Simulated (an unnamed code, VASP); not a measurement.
# SnTeSe in two plane-wave programs, part 2 of 2

Aim: how closely do two programs agree when they are given the same cell, functional and k mesh? The cell is taken from a series of runs on this material, whose earlier steps may have relaxed, scaled, displaced or heated it; both programs get it as it stands.

VASP 6.6.1 and the unnamed code.

So far: The structure; the unnamed code: zone-centre phonons, PBE.

### 3. VASP: zone-centre phonons, PBE

Level of this step: PBE; plane waves and PAW (Sn_d, Se, Te) (VASP).

The same cell, functional, mesh and smearing now go to VASP, with its own data sets.

Lines of VASP's logs that name or quote its potential files are left out.

Input file INCAR:

```
SYSTEM = SnTeSe
PREC = Accurate
ENCUT = 500
EDIFF = 1E-08
NELM = 120
ISMEAR = 1
SIGMA = 0.2
LREAL = .FALSE.
ALGO = Normal
GGA = PE
NBANDS = 19
LORBIT = 11
LWAVE = .FALSE.
LCHARG = .FALSE.
ISIF = 2
LDIPOL = .TRUE.
IDIPOL = 3
DIPOL = 0.5 0.5 0.332
LVHAR = .TRUE.
IBRION = 8
LASPH = .TRUE.
GGA_COMPAT = .FALSE.
NELMDL = -8
KPAR = 2
```

Input file POSCAR:

```
SnTeSe
1.0
    4.1922428927      0.0000000000      0.0000000000
   -2.0961214463      3.4577036608      0.0000000000
    0.0000000000      0.0000000000     30.0000000000
Sn Se Te
1 1 1
Direct
    0.0020708196      0.0041416392      0.3350707584
    0.3349971362      0.6699942723      0.3862553921
    0.6629320444      0.3258640887      0.2753405160
```

Input file KPOINTS:

```
Automatic mesh
0
Gamma
12 12 1
0 0 0
```

Potentials, in the order of the species: Sn_d, Se and Te (PBE family, release 64).

Command:

```sh
$ mpirun -np 2 vasp_std
```

Numbers of over 12 decimals in the logs are rounded to 6 here.

Log:

```text
[banner, memory and clock lines left out]
running    2 mpi-ranks, on    1 nodes
 distrk:  each k-point on    1 cores,    2 groups
 distr:  one band on    1 cores,    1 groups

 POSCAR found type information on POSCAR SnSeTe
 POSCAR found :  3 types and       3 ions
 LDA part: xc-table for (Slater+PW92), standard interpolation
 POSCAR, INCAR and KPOINTS ok, starting setup
 FFT: planning ... GRIDC
 FFT: planning ... GRID_SOFT
 FFT: planning ... GRID
 WAVECAR not read
 entering main loop
       N       E                     dE             d eps       ncg     rms          rms(c)
DAV:   1     0.163112595685E+03    0.16311E+03   -0.97721E+03  1970   0.955E+02
DAV:   2     0.682172695344E+01   -0.15629E+03   -0.15348E+03  2190   0.208E+02
DAV:   3    -0.106354450204E+02   -0.17457E+02   -0.17355E+02  2115   0.796E+01
DAV:   4    -0.111691794740E+02   -0.53373E+00   -0.53295E+00  2325   0.168E+01
DAV:   5    -0.111805958571E+02   -0.11416E-01   -0.11416E-01  2444   0.226E+00
DAV:   6    -0.111807236479E+02   -0.12779E-03   -0.12779E-03  2368   0.217E-01
DAV:   7    -0.111807289671E+02   -0.53192E-05   -0.53188E-05  2476   0.392E-02
DAV:   8    -0.111807290496E+02   -0.82472E-07   -0.82459E-07  2414   0.488E-03    0.542E+00
DAV:   9    -0.109825417608E+02    0.19819E+00   -0.72289E-01  2087   0.647E+00    0.330E+00
DAV:  10    -0.109845060748E+02   -0.19643E-02   -0.40359E-01  1779   0.341E+00    0.101E+00
DAV:  11    -0.109738151363E+02    0.10691E-01   -0.12824E-01  1954   0.165E+00    0.339E-01
DAV:  12    -0.109727680296E+02    0.10471E-02   -0.70828E-03  2046   0.666E-01    0.219E-01
DAV:  13    -0.109728189893E+02   -0.50960E-04   -0.27940E-03  2031   0.225E-01    0.984E-02
DAV:  14    -0.109728106642E+02    0.83252E-05   -0.94888E-04  2164   0.158E-01    0.358E-02
[...]
DAV:  24    -0.109729893130E+02   -0.17139E-05   -0.23263E-08  1801   0.443E-04    0.215E-04
DAV:  25    -0.109729902216E+02   -0.90856E-06   -0.13990E-08  1782   0.430E-04    0.229E-04
DAV:  26    -0.109729904789E+02   -0.25735E-06   -0.13794E-10  1848   0.165E-04    0.151E-04
DAV:  27    -0.109729906954E+02   -0.21643E-06   -0.86165E-12  1524   0.113E-04    0.386E-05
DAV:  28    -0.109729908275E+02   -0.13216E-06    0.52160E-10  1781   0.839E-05    0.727E-05
DAV:  29    -0.109729908644E+02   -0.36858E-07    0.11550E-09  1666   0.446E-05    0.311E-05
DAV:  30    -0.109729908868E+02   -0.22414E-07    0.12113E-09  1633   0.370E-05    0.229E-05
DAV:  31    -0.109729908934E+02   -0.66379E-08    0.12856E-09  1517   0.248E-05
   1 F= -.10972991E+02 E0= -.10973230E+02  d E =0.718602E-03
 Linear response reoptimize wavefunctions to high precision
DAV:   1    -0.109729908957E+02   -0.22696E-08    0.13080E-09  1676   0.129E-05
DAV:   2    -0.109729908957E+02   -0.14552E-10    0.13176E-09  1156   0.546E-06
DAV:   3    -0.109729908957E+02    0.30923E-10    0.13248E-09  1150   0.326E-06
 Linear response DOF=           9
 Linear response progress:
  Degree of freedom:   1/  9
       N       E                     dE             d eps       ncg     rms          rms(c)
RMM:   1    -0.210778260652E+00   -0.21078E+00    0.56796E-01  3323   0.122E+01
RMM:   2    -0.216215513035E+00   -0.54373E-02   -0.14580E-02  5101   0.854E-01    0.801E-02
RMM:   3    -0.216095012670E+00    0.12050E-03   -0.12246E-03  5571   0.243E-01    0.421E-02
RMM:   4    -0.215865857801E+00    0.22915E-03   -0.13251E-04  5706   0.799E-02    0.203E-02
RMM:   5    -0.215744078195E+00    0.12178E-03   -0.22913E-05  5572   0.340E-02    0.548E-03
RMM:   6    -0.215745011051E+00   -0.93286E-06   -0.36532E-06  6308   0.129E-02    0.278E-03
RMM:   7    -0.215753903414E+00   -0.88924E-05   -0.41729E-07  5947   0.499E-03    0.270E-04
RMM:   8    -0.215753649853E+00    0.25356E-06   -0.52280E-08  6331   0.204E-03    0.236E-04
RMM:   9    -0.215755225165E+00   -0.15753E-05   -0.26815E-08  6074   0.907E-04    0.416E-05
RMM:  10    -0.215755262987E+00   -0.37822E-07    0.10270E-08  6541   0.423E-04    0.190E-05
RMM:  11    -0.215755251208E+00    0.11779E-07    0.95573E-09  6394   0.205E-04    0.162E-05
RMM:  12    -0.215755251091E+00    0.11695E-09    0.14351E-08  6266   0.109E-04    0.677E-06
[...]
RMM:  13    -0.809419048573E-01   -0.19963E-08   -0.93258E-09  5754   0.725E-06    0.878E-07
 first order change of Fermi-energy  -0.11842E-03
 force on displaced ion       2 direction 1 :  -1.735  -0.007  -0.001
 Linear response progress:
  Degree of freedom:   5/  9
       N       E                     dE             d eps       ncg     rms          rms(c)
RMM:   1    -0.804400226230E-01   -0.80440E-01    0.85232E-02  3743   0.136E+00
RMM:   2    -0.798553541211E-01    0.58467E-03   -0.25404E-03  2783   0.257E-01    0.851E-02
RMM:   3    -0.800480529380E-01   -0.19270E-03   -0.16444E-04  3127   0.732E-02    0.449E-02
RMM:   4    -0.803243164753E-01   -0.27626E-03   -0.57864E-05  3174   0.429E-02    0.710E-03
RMM:   5    -0.803432086544E-01   -0.18892E-04   -0.53503E-06  3417   0.136E-02    0.354E-03
RMM:   6    -0.803386660813E-01    0.45426E-05   -0.45063E-07  3308   0.349E-03    0.129E-03
RMM:   7    -0.803419308677E-01   -0.32648E-05   -0.35146E-08  3344   0.123E-03    0.606E-04
RMM:   8    -0.803450107723E-01   -0.30799E-05   -0.42671E-08  3232   0.604E-04    0.229E-04
[...]
RMM:  13    -0.103098211141E+00   -0.57106E-06    0.35820E-07  3083   0.899E-04    0.120E-04
RMM:  14    -0.103097478843E+00    0.73230E-06   -0.42926E-07  3516   0.231E-04    0.640E-05
[...]
RMM:  18    -0.103094845792E+00    0.62972E-07   -0.70474E-08  3452   0.364E-05    0.702E-06
RMM:  19    -0.103094793166E+00    0.52625E-07    0.26217E-09  3264   0.236E-05    0.392E-06
RMM:  20    -0.103094850540E+00   -0.57374E-07   -0.66809E-09  3150   0.119E-05    0.119E-06
RMM:  21    -0.103094932792E+00   -0.82252E-07    0.68570E-09  3004   0.101E-05    0.169E-06
RMM:  22    -0.103095020835E+00   -0.88042E-07   -0.40332E-09  3101   0.700E-06    0.818E-07
RMM:  23    -0.103095077096E+00   -0.56261E-07   -0.20706E-09  2905   0.570E-06    0.839E-07
RMM:  24    -0.103095089802E+00   -0.12707E-07   -0.21267E-09  2213   0.486E-06    0.417E-07
RMM:  25    -0.103095093153E+00   -0.33509E-08   -0.10978E-09  1994   0.433E-06    0.114E-07
 first order change of Fermi-energy  -0.50414E+00
 force on displaced ion       2 direction 3 :  -0.000  -0.390  -7.730
 Linear response progress:
  Degree of freedom:   7/  9
       N       E                     dE             d eps       ncg     rms          rms(c)
RMM:   1    -0.448449087080E-01   -0.44845E-01    0.34484E-02  6334   0.889E-01
RMM:   2    -0.445831122145E-01    0.26180E-03   -0.21449E-03  5032   0.233E-01    0.628E-02
RMM:   3    -0.446969437212E-01   -0.11383E-03   -0.14748E-04  5472   0.692E-02    0.429E-02
RMM:   4    -0.448205333882E-01   -0.12359E-03   -0.20952E-05  5576   0.283E-02    0.138E-02
RMM:   5    -0.448753397704E-01   -0.54806E-04   -0.23916E-06  5799   0.106E-02    0.310E-03
RMM:   6    -0.448771473920E-01   -0.18076E-05   -0.37497E-07  5632   0.375E-03    0.515E-04
RMM:   7    -0.448785497591E-01   -0.14024E-05   -0.11028E-07  5844   0.973E-04    0.219E-04
RMM:   8    -0.448793529684E-01   -0.80321E-06   -0.64085E-08  5608   0.366E-04    0.408E-05
RMM:   9    -0.448793956741E-01   -0.42706E-07    0.27836E-08  6283   0.120E-04    0.187E-05
RMM:  10    -0.448793608673E-01    0.34807E-07   -0.29532E-08  5717   0.457E-05    0.681E-06
RMM:  11    -0.448793994166E-01   -0.38549E-07   -0.21237E-08  6326   0.167E-05    0.277E-06
RMM:  12    -0.448794141390E-01   -0.14722E-07    0.18051E-08  5717   0.713E-06    0.860E-07
RMM:  13    -0.448794153130E-01   -0.11741E-08    0.14437E-08  4850   0.380E-06    0.349E-07
 first order change of Fermi-energy  -0.15824E-03
 force on displaced ion       3 direction 1 :  -1.950   0.001   0.002
 Linear response progress:
  Degree of freedom:   8/  9
       N       E                     dE             d eps       ncg     rms          rms(c)
RMM:   1    -0.439971546581E-01   -0.43997E-01    0.32406E-02  3679   0.879E-01
RMM:   2    -0.438150284190E-01    0.18213E-03   -0.20517E-03  2918   0.230E-01    0.646E-02
RMM:   3    -0.439325115590E-01   -0.11748E-03   -0.14196E-04  3254   0.686E-02    0.420E-02
[... 9 lines left out ...]
RMM:  13    -0.441190925289E-01   -0.24276E-07   -0.26653E-08  3335   0.523E-05    0.481E-06
RMM:  14    -0.441190741942E-01    0.18335E-07    0.10347E-08  3450   0.218E-05    0.332E-06
RMM:  15    -0.441190693368E-01    0.48573E-08   -0.10616E-08  3306   0.127E-05    0.252E-06
 first order change of Fermi-energy  -0.21624E+00
 force on displaced ion       3 direction 2 :  -0.000  -1.839   0.239
 Linear response progress:
  Degree of freedom:   9/  9
       N       E                     dE             d eps       ncg     rms          rms(c)
RMM:   1    -0.782280360337E-01   -0.78228E-01    0.42880E-02  3743   0.129E+00
RMM:   2    -0.699260481716E-01    0.83020E-02   -0.73605E-03  3253   0.406E-01    0.176E-01
RMM:   3    -0.688693400078E-01    0.10567E-02   -0.47767E-03  3222   0.250E-01    0.140E-01
[... 5 lines left out ...]
RMM:   9    -0.678499291469E-01   -0.49149E-04   -0.13936E-06  3043   0.339E-03    0.845E-04
RMM:  10    -0.678639370712E-01   -0.14008E-04   -0.52304E-07  3233   0.166E-03    0.529E-04
RMM:  11    -0.678776303092E-01   -0.13693E-04   -0.81644E-07  3000   0.197E-03    0.262E-04
RMM:  12    -0.678786094117E-01   -0.97910E-06    0.46803E-08  3409   0.685E-04    0.180E-04
RMM:  13    -0.678790011628E-01   -0.39175E-06   -0.23819E-07  3030   0.910E-04    0.823E-05
RMM:  14    -0.678782890132E-01    0.71215E-06   -0.27994E-07  3468   0.310E-04    0.594E-05
[...]
RMM:  18    -0.678758082793E-01    0.20011E-06    0.26743E-08  3271   0.478E-05    0.514E-06
RMM:  19    -0.678757513506E-01    0.56929E-07   -0.11368E-08  3362   0.214E-05    0.207E-06
RMM:  20    -0.678758044356E-01   -0.53085E-07    0.18665E-08  3396   0.106E-05    0.127E-06
RMM:  21    -0.678758913755E-01   -0.86940E-07    0.71906E-10  2958   0.790E-06    0.103E-06
RMM:  22    -0.678759546532E-01   -0.63278E-07   -0.56489E-10  3035   0.459E-06    0.612E-07
RMM:  23    -0.678760081707E-01   -0.53517E-07    0.39454E-09  2776   0.409E-06    0.263E-07
RMM:  24    -0.678760187922E-01   -0.10622E-07    0.20949E-09  2051   0.259E-06    0.195E-07
RMM:  25    -0.678760259049E-01   -0.71127E-08    0.28825E-09  2088   0.250E-06    0.888E-08
 first order change of Fermi-energy  -0.13232E+01
 force on displaced ion       3 direction 3 :   0.000   0.260  -6.314
 Linear response finished
```

Parts of OUTCAR (step 3):

```text
ion  position               nearest neighbor table
   1  0.002  0.004  0.335-   2 2.77   2 2.84   2 2.84   3 2.95   3 2.97   3 2.97
   2  0.335  0.670  0.386-   1 2.77   1 2.84   1 2.84
   3  0.663  0.326  0.275-   1 2.95   1 2.97   1 2.97

  LATTYP: Found a base centered orthorhombic cell.
 ALAT       =     4.1922428927
 B/A-ratio  =     1.6495721977
 C/A-ratio  =     7.1560739127

 Subroutine GETGRP returns: Found  2 space group operations
 (whereof  2 operations were pure point group operations)

The static configuration has the point symmetry C_1h.

 Found     43 irreducible k-points:

   k-points           NKPTS =     43   k-points in BZ     NKDIM =     43   number of bands    NBANDS=     19

   dimension x,y,z NGX =    32 NGY =   30 NGZ =  224
   dimension x,y,z NGXF=    64 NGYF=   60 NGZF=  448

   ENCUT  =  500.0 eV  36.75 Ry    6.06 a.u.   7.64  7.37 54.70*2*pi/ulx,y,z

   NELECT =      26.0000    total number of electrons

 k-points in reciprocal lattice and weights: Automatic mesh
   0.00000000  0.00000000  0.00000000       0.007
   0.08333333 -0.00000000  0.00000000       0.028
   0.16666667 -0.00000000  0.00000000       0.028
   0.25000000 -0.00000000  0.00000000       0.028
   0.33333333 -0.00000000  0.00000000       0.028
   0.41666667 -0.00000000  0.00000000       0.028
   0.50000000 -0.00000000  0.00000000       0.014
   0.00000000  0.08333333  0.00000000       0.014
   0.08333333  0.08333333  0.00000000       0.028
[...]
0.16666667  0.41666667  0.00000000       0.014
   0.00000000  0.50000000  0.00000000       0.007

 dipolmoment           0.000000      0.000000      0.030858 electrons x Angstroem

 average (electrostatic) potential at core
       1-110.4861       2 -61.2158       3 -97.1335

  Total       -1.6004541     -0.7631371      0.0229396     -0.0000000      0.0018792      0.0000000
  in kB       -5.8965547     -2.8116268      0.0845164     -0.0000000      0.0069235      0.0000000
  external PRESSURE =      -2.8745551 kB  Pullay stress =       0.0000000 kB

  energy-cutoff  :      500.00
  volume of cell :      434.87
      direct lattice vectors                 reciprocal lattice vectors
     4.192242893  0.000000000  0.000000000     0.238535797  0.144604642  0.000000000
    -2.096121446  3.457703661  0.000000000     0.000000000  0.289209284  0.000000000
     0.000000000  0.000000000 30.000000000     0.000000000  0.000000000  0.033333333

 POSITION                                       TOTAL-FORCE (eV/Angst)
 -----------------------------------------------------------------------------------
      0.00000      0.01432     10.05212        -0.000000     -0.000191     -0.004026
      0.00000      2.31664     11.58766         0.000000      0.000565      0.012551
      2.09612      1.12674      8.26022        -0.000000     -0.000373     -0.008525
 -----------------------------------------------------------------------------------
    total drift:                               -0.000036      0.000351     -0.000832

 Eigenvectors and eigenvalues of the dynamical matrix
 ----------------------------------------------------

   1 f  =    5.884303 THz    36.972165 2PiTHz  196.279213 cm-1    24.335510 meV
             X         Y         Z           dx          dy          dz
      0.000000  0.014321 10.052123    -0.000000   -0.060899   -0.572201
      0.000000  2.316642 11.587662     0.000000    0.080152    0.780437
      2.096121  1.126741  8.260215    -0.000000   -0.004599    0.230976

   2 f  =    3.840643 THz    24.131470 2PiTHz  128.110050 cm-1    15.883615 meV
             X         Y         Z           dx          dy          dz
      0.000000  0.014321 10.052123    -0.000000   -0.043500    0.273601
      0.000000  2.316642 11.587662    -0.000000   -0.022739    0.450378
      2.096121  1.126741  8.260215     0.000000    0.059753   -0.846358

   3 f  =    3.554051 THz    22.330764 2PiTHz  118.550395 cm-1    14.698369 meV
             X         Y         Z           dx          dy          dz
      0.000000  0.014321 10.052123    -0.000000   -0.753843    0.022179
      0.000000  2.316642 11.587662     0.000000    0.593573   -0.100499
      2.096121  1.126741  8.260215     0.000000    0.262250   -0.004997

   4 f  =    2.923656 THz    18.369870 2PiTHz   97.522656 cm-1    12.091263 meV
             X         Y         Z           dx          dy          dz
      0.000000  0.014321 10.052123    -0.758942    0.000000   -0.000000
      0.000000  2.316642 11.587662     0.593585   -0.000000    0.000000
      2.096121  1.126741  8.260215     0.267700   -0.000000    0.000000

   5 f  =    2.411284 THz    15.150547 2PiTHz   80.431789 cm-1     9.972266 meV
             X         Y         Z           dx          dy          dz
      0.000000  0.014321 10.052123     0.239624    0.000000    0.000000
      0.000000  2.316642 11.587662     0.636860    0.000000   -0.000000
      2.096121  1.126741  8.260215    -0.732795   -0.000000   -0.000000

   6 f  =    2.205229 THz    13.855865 2PiTHz   73.558533 cm-1     9.120092 meV
             X         Y         Z           dx          dy          dz
      0.000000  0.014321 10.052123    -0.000000    0.244994    0.011770
      0.000000  2.316642 11.587662    -0.000000    0.630396   -0.015907
      2.096121  1.126741  8.260215     0.000000   -0.731315   -0.085819

   7 f/i=    0.004665 THz     0.029313 2PiTHz    0.155616 cm-1     0.019294 meV
             X         Y         Z           dx          dy          dz
      0.000000  0.014321 10.052123     0.000000   -0.604933   -0.000783
      0.000000  2.316642 11.587662     0.000000   -0.491639   -0.000800
      2.096121  1.126741  8.260215     0.000000   -0.626375   -0.000600

   8 f/i=    0.004896 THz     0.030765 2PiTHz    0.163329 cm-1     0.020250 meV
             X         Y         Z           dx          dy          dz
      0.000000  0.014321 10.052123     0.605464    0.000000    0.000000
      0.000000  2.316642 11.587662     0.492002    0.000000    0.000000
      2.096121  1.126741  8.260215     0.625578    0.000000    0.000000

   9 f/i=    1.262797 THz     7.934387 2PiTHz   42.122372 cm-1     5.222506 meV
             X         Y         Z           dx          dy          dz
      0.000000  0.014321 10.052123     0.000000    0.012401   -0.772721
      0.000000  2.316642 11.587662    -0.000000   -0.040267   -0.421573
      2.096121  1.126741  8.260215     0.000000    0.021585   -0.472163

 ELASTIC MODULI CONTR FROM IONIC RELAXATION (kBar)
 Direction    XX          YY          ZZ          XY          YZ          ZX
 --------------------------------------------------------------------------------
 XX         -26.8973    -30.4934    -56.8428     -0.0000      6.9043      0.0000
 YY         -30.4934    -55.9748    -70.7699     -0.0000     -4.6018     -0.0000
 ZZ         -56.8428    -70.7699   -134.9312     -0.0000      7.4091      0.0000
 XY          -0.0000     -0.0000     -0.0000     -9.6922     -0.0000     -4.9281
 YZ           6.9043     -4.6018      7.4091     -0.0000    -14.6247     -0.0000
 ZX           0.0000     -0.0000      0.0000     -4.9281     -0.0000    -59.3924
 --------------------------------------------------------------------------------

 vacuum level on the upper side and lower side of the slab         2.317         1.932
```

Energies printed during the response cycles are not total energies of the cell.

### 4. Comparison

Known differences besides the potentials themselves: the unnamed code cuts the interaction across the vacuum, VASP repeats the sheet with a dipole correction (LDIPOL); the data sets hold 46 valence electrons in the unnamed code (on its PAW soft_1 files) and 26 in VASP; the cutoff is 420 eV in the unnamed code and 500 eV in VASP. Total energies have different zeros and are not compared.

Both answers:

```
                              quantity  unnamed  VASP  difference
frequency 1 of the sorted lists (cm⁻¹)     0.0  -42.1       +42.1
```

That frequency is where the two lists differ most. Here are all the zone-centre modes by rising frequency (cm⁻¹; imaginary ones negative). Three are rigid translations and should lie at zero:

```
program                                                     modes
 unnamed     0.0, 0.0, 0.0, 73.6, 80.2, 97.4, 118.5, 131.5, 201.7
   VASP  -42.1, -0.2, -0.2, 73.6, 80.4, 97.5, 118.6, 128.1, 196.3
```

Not compared: the zone-centre modes one by one (VASP has an acoustic mode far from zero). Where the cell holds vacuum, a pressure given here is an average over it and none of the material.

### 5. Outcome

```json
{"difference in frequency 1 of the sorted lists (zone-centre phonons, PBE)": "42 cm⁻¹"}
```

**Reading.** The difference in frequency 1 of the sorted lists is 42 cm⁻¹ (zone-centre phonons, PBE). The data sets hold unlike numbers of valence electrons (46 in the unnamed code and 26 in VASP), so part of the differences may come from the potentials. What causes the difference of the zone-centre phonons, PBE pair stays open here. Such differences can come from data sets, numerical settings and the points named under the comparisons, not from the functional's error against experiment.

### Correction: the dipole correction in a response run

The input of VASP's phonon run in step 3 combines linear response (IBRION = 8) with the dipole correction (LDIPOL). VASP doesn't warn of that, but in this version the combination can spoil the modes that move atoms along the normal. The modes show it: a free slab can be moved in any direction at no cost, so three of them must be zero, yet only two lie within 10 cm⁻¹ of zero.

The rerun leaves the dipole correction out. Changes to INCAR:

```diff
-LDIPOL = .TRUE.
-IDIPOL = 3
-DIPOL = 0.5 0.5 0.332
-LVHAR = .TRUE.
-KPAR = 2
+KPAR = 8
```

KPAR shares the k points among the ranks. The runs side by side:

| run | LDIPOL |
| --- | --- |
| first run | on |
| rerun | off |
| finite displacements | on |

The modes in cm⁻¹, with imaginary ones negative and each column sorted, so that a row need not be the same vibration throughout:

| no. | first run | rerun | finite displacements | unnamed code, unchanged |
| --- | --- | --- | --- | --- |
| 1 | -42.1 | -0.3 | -0.2 | 0.0 |
| 2 | -0.2 | -0.2 | -0.1 | 0.0 |
| 3 | -0.2 | -0.2 | -0.1 | 0.0 |
| 4 | 73.6 | 73.6 | 73.5 | 73.6 |
| 5 | 80.4 | 80.4 | 80.4 | 80.2 |
| 6 | 97.5 | 97.5 | 97.5 | 97.4 |
| 7 | 118.6 | 118.5 | 118.6 | 118.5 |
| 8 | 128.1 | 131.6 | 131.7 | 131.5 |
| 9 | 196.3 | 202.2 | 202.4 | 201.7 |

Finite displacements (IBRION = 6) are an independent check, and do work with the dipole correction. Row by row, the rerun and that check differ by at most 0.2 cm⁻¹. The first run was on 2 MPI ranks of AMD EPYC 9R45 (Zen 5), shared host. The new runs used another build of VASP 6.6.1, on 8 MPI ranks of AMD EPYC (Zen 3) in a virtual machine, shared host.

Row by row, the first run and the rerun differ most at no. 1 (-42.1 against -0.3 cm⁻¹) and no. 9 (196.3 against 202.2 cm⁻¹). Row by row, the rerun and the unnamed code differ by at most 0.6 cm⁻¹. The new values replace the first ones. The other numbers above are still those of the first settings.

[Lines on the potential files, build, host, timing and source positions are cut from VASP's logs without a mark.]

[Logs are printed without paths, hosts, clocks, repeated set-up lines and the standing remarks that a program may print on its own settings, such as how far it seeks lower states.]

[Hosts, paths, dates, database ids (printed as entryN), source tags and the programs' standing remarks are cut or masked in the printed files.]

[VASP runs that did not converge can be left out without a line of their own.]
